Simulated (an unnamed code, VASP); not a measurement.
**BAs: VASP beside the unnamed code**

One calculation is typed for both programs; each brings its own data sets. How far apart do they land? The cell is taken from a series of runs on this material, whose earlier steps may have relaxed, scaled, displaced or heated it; both programs get it as it stands.

Method: plane waves, with VASP 6.6.1 beside it; PBE, in the unnamed code.

**1. Starting point**

The cell holds 2 atoms: 1 B and 1 As. Cell: a = 3.452 Å, b = 3.402 Å, c = 23.800 Å, α = 90.0°, β = 90.0°, γ = 120.5°. Vacuum lies along c.

Coordinates:

```cif
data_structure
_symmetry_space_group_name_H-M 'P 1'
_symmetry_Int_Tables_number 1
_cell_length_a 3.4522
_cell_length_b 3.4015
_cell_length_c 23.8000
_cell_angle_alpha 90.000
_cell_angle_beta 90.000
_cell_angle_gamma 120.494
_cell_volume 240.82
loop_
_atom_site_label
_atom_site_type_symbol
_atom_site_fract_x
_atom_site_fract_y
_atom_site_fract_z
_atom_site_occupancy
B1 B 0.33256 0.66512 0.42017 1
As2 As 0.66744 0.33488 0.42017 1
```

**2. VASP: zone-centre phonons, PBE, pair 1**

Second derivatives magnify differences that forces hide, and they need a tight electronic threshold.

Lines of VASP's logs that name or quote its potential files are left out.

The input, INCAR:

```
SYSTEM = BAs
PREC = Accurate
ENCUT = 500
EDIFF = 1E-08
NELM = 120
ISMEAR = 0
SIGMA = 0.01
LREAL = .FALSE.
ALGO = Normal
GGA = PE
NBANDS = 10
LORBIT = 11
LWAVE = .FALSE.
LCHARG = .FALSE.
ISIF = 2
LDIPOL = .TRUE.
IDIPOL = 3
DIPOL = 0.5 0.5 0.42
LVHAR = .TRUE.
IBRION = 8
LASPH = .TRUE.
GGA_COMPAT = .FALSE.
EFERMI = MIDGAP
NELMDL = -8
KPAR = 2
```

The input, POSCAR:

```
BAs
1.0
    3.4521576872      0.0000000000      0.0000000000
   -1.7260788436      2.9310355441      0.0000000000
    0.0000000000      0.0000000000     23.8000000000
B As
1 1
Direct
    0.3325575049      0.6651150099      0.4201680672
    0.6674424951      0.3348849901      0.4201680672
```

The input, KPOINTS:

```
Automatic mesh
0
Gamma
9 9 1
0 0 0
```

The projector-augmented-wave data sets are B and As (PBE family, release 64).

Run with:

```console
$ mpirun -np 2 vasp_std
```

Numbers of over 12 decimals in the logs are rounded to 6 here.

What it wrote:

```text
[banner, memory and clock lines left out]
running    2 mpi-ranks, on    1 nodes
 distrk:  each k-point on    1 cores,    2 groups
 distr:  one band on    1 cores,    1 groups

 POSCAR found type information on POSCAR B As
 POSCAR found :  2 types and       2 ions
 LDA part: xc-table for (Slater+PW92), standard interpolation
 POSCAR, INCAR and KPOINTS ok, starting setup
 FFT: planning ... GRIDC
 FFT: planning ... GRID_SOFT
 FFT: planning ... GRID
 WAVECAR not read
 entering main loop
       N       E                     dE             d eps       ncg     rms          rms(c)
DAV:   1     0.514537284240E+02    0.51454E+02   -0.23485E+03   500   0.495E+02
DAV:   2    -0.579528312292E+01   -0.57249E+02   -0.50431E+02   724   0.877E+01
DAV:   3    -0.111712751141E+02   -0.53760E+01   -0.53673E+01   682   0.385E+01
DAV:   4    -0.112391407979E+02   -0.67866E-01   -0.67853E-01   806   0.500E+00
DAV:   5    -0.112393915725E+02   -0.25077E-03   -0.25074E-03   704   0.252E-01
DAV:   6    -0.112393927068E+02   -0.11343E-05   -0.11343E-05   832   0.174E-02
DAV:   7    -0.112393927106E+02   -0.38209E-08   -0.37855E-08   720   0.807E-04
DAV:   8    -0.112393927107E+02   -0.11255E-10   -0.19273E-10   846   0.692E-05    0.470E+00
DAV:   9    -0.107185679009E+02    0.52082E+00   -0.26036E+00   620   0.566E+00    0.231E+00
DAV:  10    -0.106539583000E+02    0.64610E-01   -0.11387E-01   744   0.185E+00    0.108E+00
DAV:  11    -0.106315842086E+02    0.22374E-01   -0.53461E-02   668   0.109E+00    0.186E-01
DAV:  12    -0.106308229818E+02    0.76123E-03   -0.12941E-03   792   0.185E-01    0.119E-01
DAV:  13    -0.106294314376E+02    0.13915E-02   -0.85716E-04   710   0.156E-01    0.515E-02
DAV:  14    -0.106294117538E+02    0.19684E-04   -0.54371E-05   656   0.331E-02    0.402E-02
[...]
DAV:  19    -0.106305326261E+02   -0.48941E-04   -0.33651E-06   716   0.652E-03    0.484E-03
DAV:  20    -0.106305644042E+02   -0.31778E-04   -0.25919E-06   634   0.546E-03    0.275E-03
DAV:  21    -0.106305715957E+02   -0.71915E-05   -0.23916E-07   702   0.190E-03    0.172E-03
DAV:  22    -0.106305748713E+02   -0.32756E-05   -0.10793E-07   632   0.118E-03    0.168E-04
DAV:  23    -0.106305756653E+02   -0.79404E-06   -0.12111E-08   636   0.411E-04    0.264E-04
DAV:  24    -0.106305758837E+02   -0.21836E-06   -0.23316E-09   586   0.172E-04    0.538E-05
DAV:  25    -0.106305759293E+02   -0.45609E-07   -0.19089E-10   624   0.549E-05    0.205E-05
DAV:  26    -0.106305759345E+02   -0.51663E-08    0.54082E-11   546   0.225E-05
   1 F= -.10630576E+02 E0= -.10630576E+02  d E =0.000000E+00
 Linear response reoptimize wavefunctions to high precision
DAV:   1    -0.106305759352E+02   -0.70150E-09    0.79415E-11   562   0.135E-05
DAV:   2    -0.106305759352E+02    0.19554E-10    0.96823E-11   796   0.173E-06
 Linear response DOF=           6
 Linear response progress:
  Degree of freedom:   1/  6
       N       E                     dE             d eps       ncg     rms          rms(c)
RMM:   1    -0.439918754590E-01   -0.43992E-01    0.18192E-02  1720   0.115E+00
RMM:   2    -0.418331652077E-01    0.21587E-02   -0.17071E-03  1419   0.250E-01    0.108E-01
RMM:   3    -0.418505888068E-01   -0.17424E-04   -0.27326E-04  1309   0.875E-02    0.580E-02
RMM:   4    -0.421302115005E-01   -0.27962E-03   -0.24882E-04  1291   0.807E-02    0.774E-03
RMM:   5    -0.420852923670E-01    0.44919E-04   -0.45702E-06  1371   0.137E-02    0.119E-03
RMM:   6    -0.420820595935E-01    0.32328E-05   -0.11338E-07  1447   0.217E-03    0.389E-04
RMM:   7    -0.420808122241E-01    0.12474E-05   -0.19933E-09  1527   0.535E-04    0.958E-05
RMM:   8    -0.420815334191E-01   -0.72119E-06   -0.12105E-09  1569   0.193E-04    0.189E-05
RMM:   9    -0.420814856009E-01    0.47818E-07   -0.61367E-09  1595   0.551E-05    0.348E-06
RMM:  10    -0.420815127390E-01   -0.27138E-07   -0.31794E-09  1665   0.139E-05    0.212E-06
RMM:  11    -0.420815024037E-01    0.10335E-07   -0.15629E-09  1555   0.961E-06    0.473E-07
RMM:  12    -0.420815075019E-01   -0.50982E-08   -0.50868E-09  1632   0.618E-06    0.137E-07
 first order change of Fermi-energy   0.46027E-04
 force on displaced ion       1 direction 1 : -20.891   0.033   0.000
 Linear response progress:
  Degree of freedom:   2/  6
       N       E                     dE             d eps       ncg     rms          rms(c)
RMM:   1    -0.436880700020E-01   -0.43688E-01    0.21389E-02  1040   0.114E+00
RMM:   2    -0.420287715492E-01    0.16593E-02   -0.17244E-03   877   0.249E-01    0.108E-01
RMM:   3    -0.420521388807E-01   -0.23367E-04   -0.25397E-04   789   0.853E-02    0.582E-02
RMM:   4    -0.423380230173E-01   -0.28588E-03   -0.24289E-04   826   0.804E-02    0.772E-03
RMM:   5    -0.422943460389E-01    0.43677E-04   -0.46638E-06   878   0.136E-02    0.121E-03
RMM:   6    -0.422920627797E-01    0.22833E-05   -0.12673E-07   949   0.217E-03    0.403E-04
RMM:   7    -0.422907879481E-01    0.12748E-05   -0.13961E-08   966   0.569E-04    0.105E-04
RMM:   8    -0.422915248145E-01   -0.73687E-06   -0.32790E-09   983   0.210E-04    0.258E-05
RMM:   9    -0.422913761316E-01    0.14868E-06   -0.16346E-10   957   0.792E-05    0.138E-05
RMM:  10    -0.422914994905E-01   -0.12336E-06   -0.45955E-10  1022   0.427E-05    0.865E-06
RMM:  11    -0.422914201647E-01    0.79326E-07   -0.16823E-09  1041   0.458E-05    0.549E-06
[...]
Linear response progress:
  Degree of freedom:   3/  6
       N       E                     dE             d eps       ncg     rms          rms(c)
RMM:   1    -0.435132164362E-01   -0.43513E-01   -0.39854E-03  1100   0.888E-01
RMM:   2    -0.435240794967E-01   -0.10863E-04   -0.59261E-04   942   0.121E-01    0.106E-01
RMM:   3    -0.435024335493E-01    0.21646E-04   -0.77133E-05   907   0.487E-02    0.600E-02
RMM:   4    -0.437072073394E-01   -0.20477E-03   -0.86788E-05   983   0.505E-02    0.892E-03
RMM:   5    -0.436889384392E-01    0.18269E-04   -0.51827E-06  1019   0.121E-02    0.208E-03
RMM:   6    -0.437061510410E-01   -0.17213E-04   -0.89419E-07   983   0.360E-03    0.148E-03
RMM:   7    -0.437484069906E-01   -0.42256E-04   -0.29806E-06  1014   0.511E-03    0.595E-04
RMM:   8    -0.437530082414E-01   -0.46013E-05   -0.65374E-07  1027   0.217E-03    0.342E-04
RMM:   9    -0.437530060185E-01    0.22229E-08   -0.37286E-07  1049   0.136E-03    0.173E-04
RMM:  10    -0.437507066324E-01    0.22994E-05   -0.27164E-07  1063   0.113E-03    0.904E-05
RMM:  11    -0.437487728822E-01    0.19338E-05   -0.87123E-08  1063   0.675E-04    0.316E-05
RMM:  12    -0.437486815188E-01    0.91363E-07   -0.44249E-09  1074   0.136E-04    0.166E-05
RMM:  13    -0.437484152556E-01    0.26626E-06   -0.99513E-10  1070   0.974E-05    0.859E-06
RMM:  14    -0.437484691642E-01   -0.53909E-07   -0.44424E-10  1082   0.593E-05    0.549E-06
RMM:  15    -0.437487497195E-01   -0.28056E-06    0.31339E-11  1070   0.354E-05    0.259E-06
RMM:  16    -0.437489500678E-01   -0.20035E-06    0.20003E-10  1070   0.144E-05    0.153E-06
RMM:  17    -0.437491232265E-01   -0.17316E-06    0.69027E-10  1018   0.157E-05    0.133E-06
RMM:  18    -0.437491453341E-01   -0.22108E-07    0.18775E-09   971   0.890E-06    0.197E-07
RMM:  19    -0.437491488575E-01   -0.35234E-08    0.17043E-09   912   0.647E-06    0.142E-07
 first order change of Fermi-energy   0.34773E-01
 force on displaced ion       1 direction 3 :   0.000  -0.000   1.613
 Linear response progress:
  Degree of freedom:   4/  6
       N       E                     dE             d eps       ncg     rms          rms(c)
RMM:   1    -0.410535691144E-01   -0.41054E-01    0.49151E-02  1760   0.122E+00
RMM:   2    -0.396698543244E-01    0.13837E-02   -0.18074E-03  1444   0.274E-01    0.116E-01
RMM:   3    -0.396933853546E-01   -0.23531E-04   -0.90726E-05  1277   0.562E-02    0.675E-02
RMM:   4    -0.399173118063E-01   -0.22393E-03   -0.59295E-05  1425   0.468E-02    0.505E-03
RMM:   5    -0.398970384866E-01    0.20273E-04   -0.15469E-06  1445   0.777E-03    0.192E-03
RMM:   6    -0.398903149177E-01    0.67236E-05    0.38061E-08  1444   0.235E-03    0.620E-04
RMM:   7    -0.398933621349E-01   -0.30472E-05   -0.63616E-08  1518   0.792E-04    0.158E-04
RMM:   8    -0.398931907121E-01    0.17142E-06   -0.14325E-08  1575   0.246E-04    0.295E-05
RMM:   9    -0.398931767575E-01    0.13955E-07    0.39861E-09  1637   0.501E-05    0.779E-06
RMM:  10    -0.398932512194E-01   -0.74462E-07   -0.51586E-09  1629   0.198E-05    0.243E-06
RMM:  11    -0.398932620190E-01   -0.10800E-07    0.19749E-09  1683   0.802E-06    0.610E-07
RMM:  12    -0.398932664865E-01   -0.44675E-08    0.61493E-09  1624   0.576E-06    0.147E-07
 first order change of Fermi-energy  -0.97228E-04
 force on displaced ion       2 direction 1 : -20.889   0.043   0.000
 Linear response progress:
  Degree of freedom:   5/  6
       N       E                     dE             d eps       ncg     rms          rms(c)
RMM:   1    -0.391781684883E-01   -0.39178E-01    0.61821E-02  1078   0.120E+00
RMM:   2    -0.393316888147E-01   -0.15352E-03   -0.16297E-03   877   0.261E-01    0.115E-01
RMM:   3    -0.393514919543E-01   -0.19803E-04   -0.81039E-05   804   0.544E-02    0.669E-02
RMM:   4    -0.395662258651E-01   -0.21473E-03   -0.54578E-05   893   0.459E-02    0.522E-03
RMM:   5    -0.395542594711E-01    0.11966E-04   -0.18440E-06   904   0.761E-03    0.225E-03
RMM:   6    -0.395469043982E-01    0.73551E-05   -0.23065E-07   964   0.243E-03    0.650E-04
RMM:   7    -0.395476977058E-01   -0.79331E-06   -0.11463E-08   985   0.650E-04    0.203E-04
RMM:   8    -0.395483692731E-01   -0.67157E-06    0.50966E-09   959   0.325E-04    0.289E-05
RMM:   9    -0.395483640542E-01    0.52190E-08    0.43547E-10  1000   0.701E-05    0.167E-05
 first order change of Fermi-energy  -0.26340E-01
 force on displaced ion       2 direction 2 :  -0.000 -21.655   0.000
 Linear response progress:
  Degree of freedom:   6/  6
       N       E                     dE             d eps       ncg     rms          rms(c)
RMM:   1    -0.643067681963E-01   -0.64307E-01    0.16970E-02  1150   0.848E-01
RMM:   2    -0.645138492110E-01   -0.20708E-03   -0.57839E-04   949   0.138E-01    0.680E-02
RMM:   3    -0.638623620373E-01    0.65149E-03   -0.62315E-04   899   0.948E-02    0.353E-02
RMM:   4    -0.638412935783E-01    0.21068E-04   -0.23709E-04   975   0.575E-02    0.172E-02
RMM:   5    -0.641065997363E-01   -0.26531E-03   -0.17935E-05  1025   0.223E-02    0.470E-03
RMM:   6    -0.642652069348E-01   -0.15861E-03   -0.10297E-05  1026   0.116E-02    0.250E-03
RMM:   7    -0.643530062615E-01   -0.87799E-04   -0.51329E-06   988   0.715E-03    0.148E-03
RMM:   8    -0.643583590378E-01   -0.53528E-05   -0.54204E-06  1033   0.550E-03    0.435E-04
RMM:   9    -0.643518868660E-01    0.64722E-05   -0.88099E-07  1069   0.210E-03    0.316E-04
RMM:  10    -0.643411860804E-01    0.10701E-04   -0.46687E-07  1054   0.160E-03    0.158E-04
RMM:  11    -0.643359416823E-01    0.52444E-05   -0.54645E-08  1008   0.570E-04    0.726E-05
RMM:  12    -0.643344352097E-01    0.15065E-05   -0.46405E-09  1056   0.211E-04    0.186E-05
RMM:  13    -0.643337469454E-01    0.68826E-06   -0.18097E-09  1057   0.124E-04    0.702E-06
RMM:  14    -0.643338890908E-01   -0.14215E-06   -0.41197E-10  1054   0.400E-05    0.690E-06
RMM:  15    -0.643343241868E-01   -0.43510E-06   -0.49389E-10  1058   0.357E-05    0.423E-06
RMM:  16    -0.643349066576E-01   -0.58247E-06   -0.64426E-10  1063   0.185E-05    0.447E-06
RMM:  17    -0.643351968881E-01   -0.29023E-06   -0.79561E-10  1033   0.128E-05    0.181E-06
RMM:  18    -0.643352996319E-01   -0.10274E-06   -0.18244E-09   966   0.116E-05    0.195E-07
RMM:  19    -0.643353077785E-01   -0.81466E-08   -0.30550E-09   962   0.806E-06    0.147E-07
 first order change of Fermi-energy   0.56654E-01
 force on displaced ion       2 direction 3 :  -0.000  -0.000  -5.937
 Linear response finished
```

Hardware: 2 MPI ranks of Intel Xeon Platinum 8259CL at 2.50GHz (Skylake/Cascade Lake), shared host.

From OUTCAR (step 2):

```text
ion  position               nearest neighbor table
   1  0.333  0.665  0.420-   2 1.96   2 1.98   2 1.98
   2  0.667  0.335  0.420-   1 1.96   1 1.98   1 1.98

  LATTYP: Found a base centered orthorhombic cell.
 ALAT       =     3.4521576872
 B/A-ratio  =     1.6980890270
 C/A-ratio  =     6.8942389533

 Subroutine GETGRP returns: Found  4 space group operations
 (whereof  2 operations were pure point group operations)

The static configuration has the point symmetry C_1h.
 The point group associated with its full space group is C_2v.

 Found     25 irreducible k-points:

   k-points           NKPTS =     25   k-points in BZ     NKDIM =     25   number of bands    NBANDS=     10

   dimension x,y,z NGX =    28 NGY =   28 NGZ =  180
   dimension x,y,z NGXF=    56 NGYF=   56 NGZF=  360

   ENCUT  =  500.0 eV  36.75 Ry    6.06 a.u.   6.29  6.20 43.39*2*pi/ulx,y,z

   NELECT =       8.0000    total number of electrons

 k-points in reciprocal lattice and weights: Automatic mesh
   0.00000000  0.00000000  0.00000000       0.012
   0.11111111 -0.00000000  0.00000000       0.049
   0.22222222  0.00000000  0.00000000       0.049
   0.33333333  0.00000000  0.00000000       0.049
   0.44444444  0.00000000  0.00000000       0.049
   0.00000000  0.11111111  0.00000000       0.025
   0.11111111  0.11111111  0.00000000       0.049
   0.22222222  0.11111111  0.00000000       0.049
   0.33333333  0.11111111  0.00000000       0.049
[...]
0.00000000  0.44444444  0.00000000       0.025
   0.11111111  0.44444444  0.00000000       0.025

 dipolmoment           0.000000      0.000000      0.000000 electrons x Angstroem

 average (electrostatic) potential at core
       1 -36.9433       2 -58.3155

  Total       -1.3276541     -0.2306156     -0.0047967      0.0000000      0.0000000      0.0000000
  in kB       -8.8329722     -1.5343010     -0.0319125      0.0000000      0.0000000      0.0000000
  external PRESSURE =      -3.4663952 kB  Pullay stress =       0.0000000 kB

  energy-cutoff  :      500.00
  volume of cell :      240.82
      direct lattice vectors                 reciprocal lattice vectors
     3.452157687  0.000000000  0.000000000     0.289673906  0.170588174  0.000000000
    -1.726078844  2.931035544  0.000000000     0.000000000  0.341176347  0.000000000
     0.000000000  0.000000000 23.800000000     0.000000000  0.000000000  0.042016807

 POSITION                                       TOTAL-FORCE (eV/Angst)
 -----------------------------------------------------------------------------------
     -0.00000      1.94948     10.00000         0.000000     -0.004928      0.000000
      1.72608      0.98156     10.00000         0.000000      0.004928      0.000000
 -----------------------------------------------------------------------------------
    total drift:                               -0.000000     -0.000046     -0.000003

 Eigenvectors and eigenvalues of the dynamical matrix
 ----------------------------------------------------

   1 f  =   23.663552 THz   148.682485 2PiTHz  789.331148 cm-1    97.864545 meV
             X         Y         Z           dx          dy          dz
     -0.000000  1.949476 10.000000     0.000000   -0.934799    0.000000
      1.726079  0.981560 10.000000     0.000000    0.355178    0.000000

   2 f  =   23.247019 THz   146.065329 2PiTHz  775.437091 cm-1    96.141903 meV
             X         Y         Z           dx          dy          dz
     -0.000000  1.949476 10.000000     0.934834   -0.000000    0.000000
      1.726079  0.981560 10.000000    -0.355085   -0.000000    0.000000

   3 f  =    4.997420 THz    31.399714 2PiTHz  166.695980 cm-1    20.667658 meV
             X         Y         Z           dx          dy          dz
     -0.000000  1.949476 10.000000     0.000000    0.000000    0.289218
      1.726079  0.981560 10.000000     0.000000    0.000000   -0.957263

   4 f/i=    0.000537 THz     0.003376 2PiTHz    0.017922 cm-1     0.002222 meV
             X         Y         Z           dx          dy          dz
     -0.000000  1.949476 10.000000     0.355085    0.000000    0.000000
      1.726079  0.981560 10.000000     0.934834    0.000000    0.000000

   5 f/i=    0.001801 THz     0.011319 2PiTHz    0.060089 cm-1     0.007450 meV
             X         Y         Z           dx          dy          dz
     -0.000000  1.949476 10.000000     0.000000   -0.355178    0.000000
      1.726079  0.981560 10.000000     0.000000   -0.934799    0.000000

   6 f/i=    6.486678 THz    40.757003 2PiTHz  216.372302 cm-1    26.826734 meV
             X         Y         Z           dx          dy          dz
     -0.000000  1.949476 10.000000     0.000000    0.000000    0.957263
      1.726079  0.981560 10.000000     0.000000    0.000000    0.289218

 ELASTIC MODULI CONTR FROM IONIC RELAXATION (kBar)
 Direction    XX          YY          ZZ          XY          YZ          ZX
 --------------------------------------------------------------------------------
 XX         -25.9821     31.7082      0.0005     -0.0000      0.0000      0.0000
 YY          31.7082    -38.6963     -0.0007      0.0000      0.0000      0.0000
 ZZ           0.0005     -0.0007     -0.0000     -0.0000      0.0000      0.0000
 XY          -0.0000      0.0000     -0.0000    -25.3248      0.0000      0.0000
 YZ           0.0000      0.0000      0.0000      0.0000     -0.0000      0.0000
 ZX           0.0000      0.0000      0.0000      0.0000      0.0000      0.0000
 --------------------------------------------------------------------------------

 vacuum level on the upper side and lower side of the slab         1.219         1.219
```

The gap is read on the k-mesh alone, so it is an upper bound where the band edges lie off the mesh. Energies printed during the response cycles are not total energies of the cell.

**Going back: the dipole correction in a response run**

The input of VASP's phonon run in step 2 combines linear response (IBRION = 8) with the dipole correction (LDIPOL). VASP doesn't warn of that, but in this version the combination can spoil the modes that move atoms along the normal. The modes show it: a free slab can be moved in any direction at no cost, so three of them must be zero, yet only two lie within 10 cm⁻¹ of zero.

The rerun leaves the dipole correction out. Changes to INCAR:

```diff
-LDIPOL = .TRUE.
-IDIPOL = 3
-DIPOL = 0.5 0.5 0.42
-LVHAR = .TRUE.
-KPAR = 2
+KPAR = 4
```

KPAR shares the k points among the ranks. Before and after:

| run | LDIPOL |
| --- | --- |
| first run | on |
| rerun | off |
| finite displacements | on |

The modes in cm⁻¹, with imaginary ones negative and each column sorted, so that a row need not be the same vibration throughout:

| no. | first run | rerun | finite displacements |
| --- | --- | --- | --- |
| 1 | -216.4 | -0.1 | 0.0 |
| 2 | -0.1 | 0.0 | 0.0 |
| 3 | 0.0 | 0.0 | 0.0 |
| 4 | 166.7 | 187.1 | 187.3 |
| 5 | 775.4 | 775.4 | 775.6 |
| 6 | 789.3 | 789.3 | 789.5 |

Finite displacements (IBRION = 6) are an independent check, and do work with the dipole correction. Row by row, the rerun and that check differ by at most 0.3 cm⁻¹. Differences are taken before rounding. The first run was on 2 MPI ranks of Intel Xeon Platinum 8259CL at 2.50GHz (Skylake/Cascade Lake), shared host. The new runs used another build of VASP 6.6.1, on 4 MPI ranks of AMD EPYC (Zen 3) in a virtual machine, shared host.

Row by row, the first run and the rerun differ most at no. 1 (-216.4 against -0.1 cm⁻¹) and no. 4 (166.7 against 187.1 cm⁻¹). These values supersede the first ones. Other numbers and conclusions above still rest on the first settings, and may be off too.

(Part 1 of 2 ends here.)

[Lines on the potential files, build, host, timing and source positions are cut from VASP's logs without a mark.]

[Logs are printed without paths, hosts, clocks, repeated set-up lines and the standing remarks that a program may print on its own settings, such as how far it seeks lower states.]

[Hosts, paths, dates, database ids (printed as entryN), source tags and the programs' standing remarks are cut or masked in the printed files.]

[VASP runs that did not converge can be left out without a line of their own.]
